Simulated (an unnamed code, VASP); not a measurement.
# GaN: VASP beside the unnamed code, part 2 of 2

Wanted: the spread between two codes on one cell, functional and k mesh. The cell is taken from a series of runs on this material, whose earlier steps may have relaxed, scaled, displaced or heated it; both programs get it as it stands.

VASP 6.6.1 and the unnamed code.

So far: Starting point; VASP: G0W0 gap, LDA.

### Step 3. The unnamed code: G0W0 gap, LDA

Level of this step: the unnamed code beside VASP: G0W0 on Kohn-Sham DFT, plane waves, LDA (unnamed code).

The unnamed code runs on its default PAW (the set named soft_2) files.

The same cell, functional (in two slightly different forms) and mesh now go to the unnamed code, which takes its cutoff from its data sets.

Input file input.yaml:

```yaml
crystal:
  lattice:
    - [0.0, 2.2309656039, 2.2754381393]
    - [2.2309656039, 0.0, 2.2754381393]
    - [2.2309656039, 2.2309656039, 0.0]
  atoms:
    - { symbol: Ga, position: [0.0, 0.0, 0.0] }
    - { symbol: "N", position: [0.25, 0.25, 0.25] }
kpoints:
  mp_grid: { grid: [8, 8, 8] }
hamiltonian:
  xc: lda
scf:
  occupations: { method: fixed }
gw:
  n_empty_bands: 104
  ecut_chi: 160.0
  qp_bands: [v3, c1]
  screening: { model: contour_deformation }
```

Command:

```console
$ dft run input.yaml --threads 14 --pin off --max-ram 73728MiB --backend cpu --events-out ev --progress --plain --runs-dir out
```

Numbers of over 12 decimals in the logs are rounded to 6 here.

What it wrote:

```text
Engine: dft, aarch64-unknown-linux-gnu
Pseudopotentials: kind: paw
Pseudopotential: Ga, paw, valence charge 13, recommended cutoff 420 eV (normal), Ga.paw
Pseudopotential: N, paw, valence charge 5, recommended cutoff 420 eV (normal), N.paw
Functional definition: SPW92
  exchange = slater_x
  correlation = pw_c
Crystal: 2 atoms, lattice volume = 22.651 Å³
Basis set: ecut = 420 eV, 443 PW (Γ)
Bands: 13, of which v1, the nominal top of the filled ones, is band 9 counted from 1 (8 counted from 0)
Symmetry: 8 space group operations
Space group: I-4m2 (ITA 119), of the structure as read, at distance tolerance 2.8e-5 Å
k-points: 59 of 512 (time reversal used)
Non-local potential: Ga, projectors of the file, l = 0: 2, l = 1: 2, l = 2: 3, l = 3: 1
Non-local potential: N, projectors of the file, l = 0: 2, l = 1: 2, l = 2: 1
PAW form: soft (Blöchl's): semilocal exchange-correlation on the pseudo side does not see the compensation charge
PAW frozen core: Ga, regenerated for the run's functional, and the local potential with it (the file was generated under x = pbe(κ = 0.804, μ = 0.219515), c = pbe(β = 0.066725))
PAW frozen core: N, regenerated for the run's functional, and the local potential with it (the file was generated under x = pbe(κ = 0.804, μ = 0.219515), c = pbe(β = 0.066725))
PAW one-centre angular grid: Ga, 590 points (default); XC on 64 Gauss nodes
PAW one-centre angular grid: N, 110 points (default); XC on 64 Gauss nodes
Initial density: superposition of atomic densities (neutral atoms: chi_scale 0, normalization atom), corrected by the library's trained network
Initial wavefunctions: pseudopotential atomic-orbital guess
Functional: x = slater, c = lda
SCF iter   1: F=—  HF=-4082.083509 eV  |F-HF|=—  |Δ(HF+E_count)|=         —  Δρ=1.31e-2  dr2=3.73e-2  ethr=1.77e-3  ⟨swp⟩=4.4  Hψ=3530  notcnv=0  defer=95
preconditioner: auto → none  [insulator: Δε(μ)=1.660 eV  Ē_g=18.706 eV  n_scr=8 (ndim 8)  ℏωp=33.1 eV  f_vac=0.000  ε∞_Penn≈4.1]
SCF iter   2: F=—  HF=-4082.074630 eV  |F-HF|=—  |Δ(HF+E_count)|=   8.88e-3  Δρ=6.58e-3  dr2=6.90e-3  ethr=2.07e-4  ⟨swp⟩=2.4  Hψ=1561  notcnv=0  defer=117
SCF iter   3: F=—  HF=-4082.072540 eV  |F-HF|=—  |Δ(HF+E_count)|=   2.09e-3  Δρ=1.70e-3  dr2=2.65e-4  ethr=3.83e-5  ⟨swp⟩=2.0  Hψ=1054  notcnv=0  defer=117
SCF iter   4: F=—  HF=-4082.072437 eV  |F-HF|=—  |Δ(HF+E_count)|=   1.03e-4  Δρ=5.90e-4  dr2=2.50e-5  ethr=1.47e-6  ⟨swp⟩=2.9  Hψ=1378  notcnv=0  defer=116
SCF iter   5: F=—  HF=-4082.072422 eV  |F-HF|=—  |Δ(HF+E_count)|=   1.54e-5  Δρ=3.52e-5  dr2=1.42e-7  ethr=1.39e-7  ⟨swp⟩=2.1  Hψ=1253  notcnv=0
SCF iter   6: F=-4082.072422 eV  HF=-4082.072422 eV  |F-HF|=3.24e-9  |Δ(HF+E_count)|=   1.67e-9  Δρ=7.92e-6  dr2=7.17e-9  ethr=5.56e-10  ⟨swp⟩=4.1  Hψ=2798  notcnv=0
SCF 1 converged in 6 iterations: F = -4082.072422 eV  dr2 = 7.17e-9
  greatest PAW one-centre occupation: 0.996 electrons in one spin orbital (limit 2), on the Ga atom at site 0 (counted from 0), in its partial waves of l = 2
NSCF: frozen V_eff on 59 k-points
G₀W₀ screening: q 1/59
[... further progress lines ...]
NSCF: frozen V_eff on 1 k-points
NSCF: frozen V_eff on 1 k-points
SCF converged after 6 iterations
Free energy (F): -4082.072422 eV
Harris-Foulkes:  -4082.072422 eV  (|F-HF|=3.24e-9)
Internal energy: -4082.072422 eV  (E = F + TS)
E sigma→0 (E₀):  -4082.072422 eV
Fermi energy:    9.472922 eV
--- Per-component energies (eV) ---
  E_band       = -10.591843
  E_kinetic    = 246.925885
  E_local      = -1944.972422  (includes V_loc(G=0)·N_el)
  E_nonlocal   = 477.526653
  E_hartree    = 892.495558
  E_xc         = -127.838028
  E_vxc        = -134.203613  (∫ρ·V_xc dr)
  E_paw        = -2035.000556  (= ΣΔE_a)
  E_vpaw       = -440.859062  (= ΣTr[D̂ρ^β])
  E_aug_tail   = 0.000053  (compensation charges beyond the density's cutoff)
  E_ewald      = -1593.018089
  E_core_change = 1.808524  (= ΣΔE_core)
  E_smearing   = -0.000000  (= −TS)
  E_closure    = 0.000000  (closes the sum)
  Σ components = -4082.072422   (vs F -4082.072422, Δ=0.00e0)
--- Band table (eV; the first three rows and the last of 59) ---
  k-point 0: bands = [... 5 lower, -3.8322, 9.3754, 9.4729, 9.4729, 11.2383, 19.6070, 19.6070, 19.6609]
  k-point 1: bands = [... 5 lower, -3.8348, 7.9178, 9.2352, 9.3137, 12.3568, 18.9052, 19.8679, 19.8699]
  k-point 2: bands = [... 5 lower, -3.7623, 5.5520, 8.8505, 8.9616, 13.5105, 18.0974, 20.0295, 20.1663]
  k-point 58: bands = [... 5 lower, -2.0303, 3.0400, 6.7751, 6.7751, 12.7934, 16.1885, 20.8285, 23.3604]
--- G₀W₀: contour deformation, 7 samples at zero and on the imaginary axis and 3 off it, 512 q-points, 104 empty bands' worth ---
[...]
32     9      8.3444   -22.7573     3.0810   -19.0829  0.7667     7.7459     7.7511  root
    32    10     14.6882   -10.6036    -4.7682   -16.2618  0.7849    15.5912    15.5782  root
    33     7      5.2038   -23.4017     3.9902   -18.6527  0.7379     4.4364     4.4449  root
    33     8      7.2734   -21.8590     3.2875   -17.9154  0.7607     6.6093     6.6173  root
    33     9      8.3369   -22.8622     3.0772   -19.1925  0.7668     7.7393     7.7444  root
    33    10     14.6751   -10.6059    -4.7550   -16.2489  0.7851    15.5759    15.5631  root
    34     7      3.9692   -22.9187     4.3416   -17.8484  0.7219     3.2321     3.2405  root
    34     8      6.2910   -21.0699     3.4560   -16.9224  0.7539     5.5894     5.5995  root
    34     9      6.9850   -21.5080     3.3475   -17.4870  0.7590     6.3029     6.3115  root
    34    10     14.3995    -9.2462    -4.4235   -14.3646  0.8046    15.1011    15.0944  root
    35     7      3.4801   -21.3159     4.2533   -16.4115  0.7182     2.8240     2.8291  root
    35     8      5.4792   -20.8608     3.7081   -16.4242  0.7431     4.7366     4.7508  root
    35     9      6.7115   -21.2281     3.3791   -17.1640  0.7576     6.0176     6.0267  root
    35    10     15.0971    -9.4595    -4.5302   -14.7264  0.8004    15.8420    15.8338  root
    36     7      3.5501   -21.3907     4.2456   -16.4790  0.7189     2.8793     2.8840  root
    36     8      5.3776   -20.8936     3.7681   -16.3971  0.7400     4.6340     4.6494  root
    36     9      7.1397   -21.5977     3.2902   -17.6423  0.7610     6.4666     6.4745  root
    36    10     15.8718    -9.3502    -4.7145   -14.8456  0.7953    16.6629    16.6526  root
    37     7      3.7281   -22.0864     4.3510   -17.0042  0.7206     2.9885     2.9970  root
    37     8      6.5699   -21.6553     3.4482   -17.5229  0.7548     5.8759     5.8858  root
    37     9      7.8570   -22.3508     3.1665   -18.5619  0.7648     7.2285     7.2346  root
    37    10     15.4860   -10.1276    -4.9688   -16.0170  0.7869    16.4216    16.4065  root
    38     7      3.9886   -22.9462     4.3376   -17.8778  0.7227     3.2495     3.2579  root
    38     8      6.3565   -21.1339     3.4751   -16.9687  0.7534     5.6562     5.6663  root
[...]
57     7      3.2460   -21.9752     4.3820   -16.9187  0.7195     2.5628     2.5716  root
    57     8      6.2107   -20.2477     3.3806   -16.1865  0.7539     5.5203     5.5301  root
    57     9      6.2646   -21.3369     3.5800   -17.0413  0.7524     5.5383     5.5491  root
    57    10     14.0492    -9.5229    -4.2184   -14.3805  0.8092    14.6937    14.6885  root
    58     7      3.0400   -22.4128     4.5197   -17.1891  0.7158     2.3289     2.3361  root
    58     8      6.7751   -21.2212     3.4160   -17.1336  0.7568     6.0951     6.1035  root
    58     9      6.7751   -21.2212     3.4160   -17.1336  0.7568     6.0951     6.1035  root
    58    10     12.7934    -8.9635    -4.0186   -13.5216  0.8218    13.3360    13.3328  root
```

Elapsed: 2.9 min, on 14 threads of Arm Neoverse V2, shared host; peak memory 0.72 GiB.

### Step 4. Differences

Known differences besides the potentials themselves: the two LDA forms differ slightly; fixed occupations in the unnamed code, narrow Gaussian smearing in VASP; the cutoff is 420 eV in the unnamed code and 450 eV in VASP; VASP's log shows a relativistic correction to its local exchange, the unnamed code's none; the unnamed code integrates over frequency by contour deformation, VASP on a grid of NOMEGA points. Total energies have different zeros and are not compared.

The two programs side by side:

```
                   quantity  unnamed  VASP  difference
  G0W0 gap on the mesh (eV)    2.94  2.97       -0.04
Kohn-Sham gap under it (eV)    1.77  1.78       -0.02
```

### Step 5. Summary of results

```json
{
  "difference in G0W0 gap on the mesh (G0W0 gap, LDA)": "-0.037 eV"
}
```

In words: The difference in G0W0 gap on the mesh is -0.037 eV (G0W0 gap, LDA). Such differences can come from data sets, numerical settings and the points named under the comparisons, not from the functional's error against experiment.

[Lines on the potential files, build, host, timing and source positions are cut from VASP's logs without a mark.]

[Logs are printed without paths, hosts, clocks, repeated set-up lines and the standing remarks that a program may print on its own settings, such as how far it seeks lower states.]

[Hosts, paths, dates, database ids (printed as entryN), source tags and the programs' standing remarks are cut or masked in the printed files.]
